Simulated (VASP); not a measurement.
# MgAuC2N2 (P-1) in VASP: a series of runs

The runs below take MgAuC2N2 through single point, with PBE.

Everything below comes from runs of VASP 6.6.1. Logs are shortened: lines on timing, memory, paths and dates and some standing lists are left out, and cuts for length are marked.

## Step 1: The cell of the first run

The typed cell holds 6 atoms: a = 3.380 Å, b = 3.441 Å, c = 8.806 Å, α = 98.09°, β = 95.12°, γ = 110.77°.

## Step 2: Single point, PBE

Contents of INCAR:

```
SYSTEM = MgAuC2N2
ALGO = Normal ; EDIFF = 1E-6
ENCUT = 600 ; GGA = PE
GGA_COMPAT = .FALSE. ; ISIF = 2
ISMEAR = 0 ; LASPH = .TRUE.
LCHARG = .TRUE. ; LELF = .TRUE.
LREAL = .FALSE. ; LVHAR = .TRUE.
LWAVE = .FALSE. ; NBANDS = 32
NELM = 120 ; PREC = Accurate
SIGMA = 0.1
```

Contents of KPOINTS:

```
k-points
0
G
  6 6 2
  0 0 0
```

Contents of POSCAR:

```
MgAuC2N2
1.0
    3.3802644900      0.0000000000      0.0000000000
   -1.2205791900      3.2177026900      0.0000000000
   -0.7859014300     -1.6236040400      8.6188452200
Mg C Au N
1 2 1 2
Direct
    0.0000000000      0.0000000000      0.0000000000
    0.8080465300      0.8080465300      0.1919534700
    0.1919534700      0.1919534700      0.8080465300
    0.5000000000      0.5000000000      0.5000000000
    0.6946194900      0.6946194900      0.3053805100
    0.3053805100      0.3053805100      0.6946194900
```

Potentials or basis: VASP PAW PBE potentials, release 64 (Mg_sv, C, Au_sv_GW, N).

On the command line:

```console
cat potpaw_PBE.64/Mg_sv/POTCAR potpaw_PBE.64/C/POTCAR potpaw_PBE.64/Au_sv_GW/POTCAR potpaw_PBE.64/N/POTCAR > POTCAR
mpirun -np 1 vasp_std > vasp.out
```

OUTCAR:

```text
SYSTEM = MgAuC2N2
   EDIFF = 1E-6
   ENCUT = 600
   GGA = PE
   ISIF = 2
   ISMEAR = 0
   LASPH = .TRUE.
   LREAL = .FALSE.
   NELM = 120
   PREC = Accurate

 ion  position               nearest neighbor table
   1  0.000  0.000  0.000-   2 1.98   3 1.98
   2  0.808  0.808  0.192-   5 1.17   1 1.98
   3  0.192  0.192  0.808-   6 1.17   1 1.98
   4  0.500  0.500  0.500-   5 2.01   6 2.01
   5  0.695  0.695  0.305-   2 1.17   4 2.01
   6  0.305  0.305  0.695-   3 1.17   4 2.01

  LATTYP: Found a triclinic cell.
 ALAT       =     3.4414276340
 B/A-ratio  =     3.5528172385
 C/A-ratio  =     1.1260696585
 COS(alpha) =     0.0008126141
 COS(beta)  =     0.5786774451
 COS(gamma) =     0.5789363162

  Lattice vectors:

 A1 = (   1.2205791900,  -3.2177026900,   0.0000000000)
 A2 = (   7.1952067400,  -4.8413067300,   8.6188452200)
 A3 = (  -2.1596853000,  -3.2177026900,   0.0000000000)

Analysis of symmetry for initial positions (statically):
=====================================================================
 Subroutine PRICEL returns:
 Original cell was already a primitive cell.

 Routine SETGRP: Setting up the symmetry group for a
 triclinic supercell.

 Subroutine GETGRP returns: Found  2 space group operations
 (whereof  2 operations were pure point group operations)
 out of a pool of  2 trial point group operations.

The static configuration has the point symmetry S_2 .

Analysis of symmetry for dynamics (positions and initial velocities):
=====================================================================
 Subroutine PRICEL returns:
 Original cell was already a primitive cell.

 Routine SETGRP: Setting up the symmetry group for a
 triclinic supercell.

 Subroutine GETGRP returns: Found  2 space group operations
 (whereof  2 operations were pure point group operations)
 out of a pool of  2 trial point group operations.

The dynamic configuration has the point symmetry S_2 .

 Subroutine INISYM returns: Found  2 space group operations
 (whereof  2 operations are pure point group operations),
 and found     1 'primitive' translations

----------------------------------------------------------------------------------------

                                     Primitive cell

  volume of cell :      93.7445

  direct lattice vectors                    reciprocal lattice vectors
     3.380264490  0.000000000  0.000000000     0.295834839  0.112219767  0.048115203
    -1.220579190  3.217702690  0.000000000     0.000000000  0.310780733  0.058544369
    -0.785901430 -1.623604040  8.618845220     0.000000000  0.000000000  0.116024824

  length of vectors
     3.380264490  3.441427634  8.805579144     0.320041561  0.316246908  0.116024824

  position of ions in fractional coordinates (direct lattice)
     0.000000000  0.000000000  0.000000000
     0.808046530  0.808046530  0.191953470
     0.191953470  0.191953470  0.808046530
     0.500000000  0.500000000  0.500000000
     0.694619490  0.694619490  0.305380510
     0.305380510  0.305380510  0.694619490

  ion indices of the primitive-cell ions
   primitive index   ion index
                 1           1
                 2           2
                 3           3
                 4           4
                 5           5
                 6           6

----------------------------------------------------------------------------------------

 KPOINTS: k-points

Automatic generation of k-mesh.
 Grid dimensions read from file:
 generate k-points for:    6    6    2

 Generating k-lattice:

  Cartesian coordinates                     Fractional coordinates (reciprocal lattice)
     0.049305806  0.018703295  0.008019201     0.166666667 -0.000000000  0.000000000
     0.000000000  0.051796789  0.009757395     0.000000000  0.166666667 -0.000000000
     0.000000000  0.000000000  0.058012412     0.000000000  0.000000000  0.500000000

  Length of vectors
     0.053340260  0.052707818  0.058012412

  Shift w.r.t. Gamma in fractional coordinates (k-lattice)
     0.000000000  0.000000000  0.000000000

 Subroutine IBZKPT returns following result:
 ===========================================

 Found     40 irreducible k-points:

 Following reciprocal coordinates:
            Coordinates               Weight
  0.000000  0.000000  0.000000      1.000000
  0.166667 -0.000000  0.000000      2.000000
  0.333333 -0.000000  0.000000      2.000000
  0.500000 -0.000000  0.000000      1.000000
  0.000000  0.166667  0.000000      2.000000
  0.166667  0.166667  0.000000      2.000000
[... 16 lines left out ...]
  0.333333 -0.000000  0.500000      2.000000
  0.500000 -0.000000  0.500000      1.000000
 [... further k-points ...]
   k-points           NKPTS =     40   k-points in BZ     NKDIM =     40   number of bands    NBANDS=     32
   number of dos      NEDOS =    301   number of ions     NIONS =      6
   total plane-waves  NPLWV =  54880
   dimension x,y,z NGX =    28 NGY =   28 NGZ =   70
   dimension x,y,z NGXF=    56 NGYF=   56 NGZF=  140
   ions per type =               1   2   1   2
   NGX,Y,Z   is equivalent  to a cutoff of  13.77, 13.53, 13.22 a.u.
   NGXF,Y,Z  is equivalent  to a cutoff of  27.54, 27.05, 26.43 a.u.
 SYSTEM =  MgAuC2N2
   PREC   = accura    normal or accurate (medium, high low for compatibility)
   ISTART =      0    job   : 0-new  1-cont  2-samecut
   ICHARG =      2    charge: 1-file 2-atom 10-const
   ISPIN  =      1    spin polarized calculation?
   LNONCOLLINEAR =      F non collinear calculations
   LSORBIT =      F    spin-orbit coupling
   LASPH  =      T    aspherical Exc in radial PAW
   ENCUT  =  600.0 eV  44.10 Ry    6.64 a.u.   6.75  6.87 17.59*2*pi/ulx,y,z
   NELM   =    120;   NELMIN=  2; NELMDL= -5     # of ELM steps
   EDIFF  = 0.1E-05   stopping-criterion for ELM
   LREAL  =      F    real-space projection
   EDIFFG = 0.1E-04   stopping-criterion for IOM
   NSW    =      0    number of steps for IOM
   IBRION =     -1    ionic relax: 0-MD 1-quasi-New 2-CG
   NFREE  =      0    steps in history (QN), initial steepest desc. (CG)
   ISIF   =      2    stress and relaxation
   ISYM   =      2    0-nonsym 1-usesym 2-fastsym
   POTIM  = 0.5000    time-step for ionic-motion
   TEBEG  =    0.0;   TEEND  =   0.0 temperature during run
   PSTRESS=    0.0 pullay stress
   NELECT =      47.0000    total number of electrons
   NUPDOWN=      -1.0000    fix difference up-down
   EMIN   =  10.00;   EMAX   =-10.00  energy-range for DOS
   EFERMI =   0.00;   METHOD = LEGACY
   ISMEAR =     0;   SIGMA  =   0.10  broadening in eV -4-tet -1-fermi 0-gaus
   EFERMI_NEDOS =   21; number of points for ismear=-14 and -15
   IALGO  =     38    algorithm
   IMIX   =      4    mixing-type and parameters
     AMIX     =   0.40;   BMIX     =  1.00
     AMIX_MAG =   1.60;   BMIX_MAG =  1.00
  volume/ion in A,a.u.               =      15.62       105.44
  Fermi-wavevector in a.u.,A,eV,Ry     =   1.300546  2.457675 23.013148  1.691419
  Thomas-Fermi vector in A             =   2.431737
   LORBIT       =      0    0 simple, 1 ext, 2 COOP (PROOUT), +10 PAW based schemes
   GGA     = PE    functional components
   LHFCALC =     F    Hartree Fock is set to
   AEXX    =    0.0000 exact exchange contribution
   IVDW    =     0    specifies the selected vdW correction
   LEPSILON=     F    determine dielectric tensor
   LRPA    =     F    only Hartree local field effects (RPA)
 non-spin polarized calculation
 Gauss-broadening in eV      SIGMA  =   0.10
  energy-cutoff  :      600.00
  volume of cell :       93.74
 maximum number of plane-waves:      3148
   NGX = 13   NGY = 13   NGZ = 35

 number of electron      46.9999989 magnetization

 Free energy of the ion-electron system (eV)
  ---------------------------------------------------
  ext. energy  EPLUGINS =         0.00000000
  ---------------------------------------------------
  free energy    TOTEN  =       -35.69347381 eV

  energy without entropy =      -35.68404768  energy(sigma->0) =      -35.68876075

 E-fermi :   3.5776     XC(G=0):  -9.4790

 val. band max:        3.5568474049   @ k =  -0.1667   0.3333   0.5000
 cond. band min:       3.6288123526   @ k =  -0.3333   0.1667  -0.0000
 fundamental gap:      0.0719649477
 Fermi energy:         3.5776459870

 k-point     1 :       0.0000    0.0000    0.0000
  band No.  band energies     occupation
      1    -102.6124      2.00000
      2     -73.0315      2.00000
      3     -54.3611      2.00000
      4     -53.7137      2.00000
      5     -53.7052      2.00000
      6     -39.8586      2.00000
[... 24 lines left out ...]
     31      10.2202      0.00000
     32      12.5401      0.00000

 k-point     2 :       0.1667   -0.0000    0.0000
  band No.  band energies     occupation
      1    -102.6124      2.00000
      2     -73.0314      2.00000
      3     -54.3613      2.00000
      4     -53.7166      2.00000
      5     -53.7057      2.00000
      6     -39.8592      2.00000
[... 24 lines left out ...]
     31       9.7913      0.00000
     32      10.8770      0.00000

 k-point     3 :       0.3333   -0.0000    0.0000
  band No.  band energies     occupation
      1    -102.6122      2.00000
      2     -73.0311      2.00000
      3     -54.3616      2.00000
      4     -53.7228      2.00000
      5     -53.7060      2.00000
      6     -39.8604      2.00000
[... 24 lines left out ...]
     31       9.5527      0.00000
     32      10.3354      0.00000

 k-point     4 :       0.5000   -0.0000    0.0000
  band No.  band energies     occupation
      1    -102.6122      2.00000
      2     -73.0310      2.00000
      3     -54.3618      2.00000
      4     -53.7259      2.00000
      5     -53.7061      2.00000
      6     -39.8611      2.00000
[... 654 lines left out ...]
     31      10.6367      0.00000
     32      10.9238      0.00000

 k-point    23 :       0.3333   -0.0000    0.5000
  band No.  band energies     occupation
      1    -102.6122      2.00000
      2     -73.0312      2.00000
      3     -54.3616      2.00000
      4     -53.7228      2.00000
      5     -53.7060      2.00000
      6     -39.8604      2.00000
[... 24 lines left out ...]
     31       9.7626      0.00000
     32      10.6988      0.00000

 k-point    24 :       0.5000   -0.0000    0.5000
  band No.  band energies     occupation
      1    -102.6122      2.00000
      2     -73.0311      2.00000
      3     -54.3618      2.00000
      4     -53.7260      2.00000
      5     -53.7061      2.00000
      6     -39.8611      2.00000
[... 24 lines left out ...]
     31       9.6581      0.00000
     32      10.8037      0.00000

 [... further k-points ...]

------------------------ aborting loop because EDIFF is reached ----------------------------------------

  FORCE on cell =-STRESS in cart. coord.  units (eV):
  Direction    XX          YY          ZZ          XY          YZ          ZX
  --------------------------------------------------------------------------------------
  -------------------------------------------------------------------------------------
  Total        1.9463102      1.8028293      4.1198200     -0.0710196     -0.9074697     -0.6060783
  in kB       33.2641901     30.8119732     70.4114269     -1.2137889    -15.5094724    -10.3584236
  external PRESSURE =      44.8291967 kB  Pullay stress =       0.0000000 kB

 VOLUME and BASIS-vectors are now :
 -----------------------------------------------------------------------------
  energy-cutoff  :      600.00
  volume of cell :       93.74
      direct lattice vectors                 reciprocal lattice vectors
     3.380264490  0.000000000  0.000000000     0.295834839  0.112219767  0.048115203
    -1.220579190  3.217702690  0.000000000     0.000000000  0.310780733  0.058544369
    -0.785901430 -1.623604040  8.618845220     0.000000000  0.000000000  0.116024824

 POSITION                                       TOTAL-FORCE (eV/Angst)
 -----------------------------------------------------------------------------------
      0.00000      0.00000      0.00000        -0.000000      0.000000      0.000000
      1.59427      2.28840      1.65442        -0.193528     -0.322609     -0.470800
     -0.22049     -0.69430      6.96443         0.193528      0.322609      0.470800
      0.68689      0.79705      4.30942         0.000000      0.000000      0.000000
      1.26016      1.73926      2.63203        -0.615311     -1.001906      1.816797
      0.11362     -0.14516      5.98682         0.615311      1.001906     -1.816797
 -----------------------------------------------------------------------------------
    total drift:                                0.000000      0.000000      0.000000

  FREE ENERGIE OF THE ION-ELECTRON SYSTEM (eV)
  ---------------------------------------------------
  free  energy   TOTEN  =       -35.6934738094 eV

  energy  without entropy=      -35.6840476848  energy(sigma->0) =      -35.68876075
```

Wall time 2.4 min (1 thread of AMD EPYC 7R13 (Zen 3), shared host); peak memory 0.3 GiB.

Results:

```
Free energy            : -35.6935 eV
Pressure               : 4.5 GPa
Largest force          : 2.164 eV/Å
Band gap on the k mesh : zero (an odd number of electrons rules out a gap without spin polarisation)
```

Forces in eV/Å, atoms in the order of the input:
```
Mg   0.000  0.000  0.000
C   -0.194 -0.323 -0.471
C    0.194  0.323  0.471
Au   0.000  0.000  0.000
N   -0.615 -1.002  1.817
N    0.615  1.002 -1.817
```

Caveat: the k points lie up to 0.36 Å⁻¹ apart, too coarse for converged energies and pressures of a metal; the cutoff is under 1.25 times the usual one of these potentials, so pressure, stress and relaxed cells hold a basis-set (Pulay) error; spin-orbit coupling is left out, which moves the levels of the heavy elements; forces of over 1 eV/Å act on the atoms, so gaps and moduli don't describe the material at rest.

## Step 3: Single point, PBE

INCAR, as its differences from that of step 2:

```diff
@@ -2,3 +2,3 @@
 ALGO = Normal ; EDIFF = 1E-6
-ENCUT = 600 ; GGA = PE
+ENCUT = 750 ; GGA = PE
 GGA_COMPAT = .FALSE. ; ISIF = 2
```

KPOINTS is that of step 2.

POSCAR is that of step 2.

Potentials or basis: VASP PAW PBE potentials, release 64 (Mg_sv, C, Au_sv_GW, N).

On the command line:

```console
cat potpaw_PBE.64/Mg_sv/POTCAR potpaw_PBE.64/C/POTCAR potpaw_PBE.64/Au_sv_GW/POTCAR potpaw_PBE.64/N/POTCAR > POTCAR
mpirun -np 1 vasp_std > vasp.out
```

It took 3.7 min on 1 thread of AMD EPYC 9R45 (Zen 5), shared host; peak memory 0.38 GiB.

The run converged. Its results:

```
Free energy            : -35.6975 eV
Pressure               : 4.3 GPa
Largest force          : 2.166 eV/Å
Band gap on the k mesh : zero (an odd number of electrons rules out a gap without spin polarisation)
```

Forces on the atoms (eV/Å):
```
Mg   0.000  0.000  0.000
C   -0.190 -0.317 -0.482
C    0.190  0.317  0.482
Au   0.000  0.000  0.000
N   -0.616 -1.002  1.819
N    0.616  1.002 -1.819
```

Stress tensor (GPa, compression positive):
```
 3.19 -0.12 -1.03
-0.12  2.94 -1.54
-1.03 -1.54  6.90
```

Levels at points of the mesh, in eV from the Fermi level:
```
           k point  band 22  band 23  band 24  band 25  band 26  band 27
(0.00, 0.00, 0.00)    -3.60    -3.51     0.67     1.81     2.65     2.92
(0.50, 0.00, 0.00)    -3.44    -2.21     0.12     0.19     2.31     2.75
(0.00, 0.50, 0.00)    -3.42    -2.34     0.13     0.29     2.42     2.90
(0.50, 0.50, 0.00)    -3.33    -1.88    -1.15     1.27     1.65     2.24
(0.00, 0.00, 0.50)    -3.60    -3.47     0.28     2.49     2.63     2.76
(0.50, 0.00, 0.50)    -3.41    -2.25    -0.62     1.10     2.24     3.13
(0.00, 0.50, 0.50)    -3.40    -2.39    -0.52     1.06     2.43     3.27
(0.50, 0.50, 0.50)    -3.33    -1.85    -0.28     0.49     0.91     2.05
```

Caveat: the k points lie up to 0.36 Å⁻¹ apart, too coarse for converged energies and pressures of a metal; spin-orbit coupling is left out, which moves the levels of the heavy elements; forces of over 1 eV/Å act on the atoms, so gaps and moduli don't describe the material at rest.

The «fundamental gap» in VASP's log is the distance between the sampled levels on either side of the Fermi energy, which even a metal has on a finite mesh.

Checking the settings:

A setting needs another look in one of the VASP runs behind these results (MgAuC2N2, PBE, 6×6×2 mesh, Mg_sv Au_sv_GW). ENCUT = 600 eV leaves little margin over the default cutoff (ENMAX) of the Mg_sv potential. An incomplete basis shows most in the stress, where it acts as a false pressure (Pulay stress), and so also in a relaxed cell. The usual choice for stresses is about 1.3 times the largest ENMAX.

So the calculation was run again with this line in the INCAR, and nothing else changed:

```
ENCUT = 650
```

|  | first run | second run |
| --- | --- | --- |
| pressure (GPa) | 4.48 | 4.34 |
| largest force on an atom (eV/Å) | 2.164 | 2.161 |

Here the values hardly move, which could only be known by checking.

Both runs used VASP 6.6.1, the later one in a build with local bug fixes that don't change this comparison. The second took 128 s on one core of an Intel Xeon 6975P-C, on a shared host.
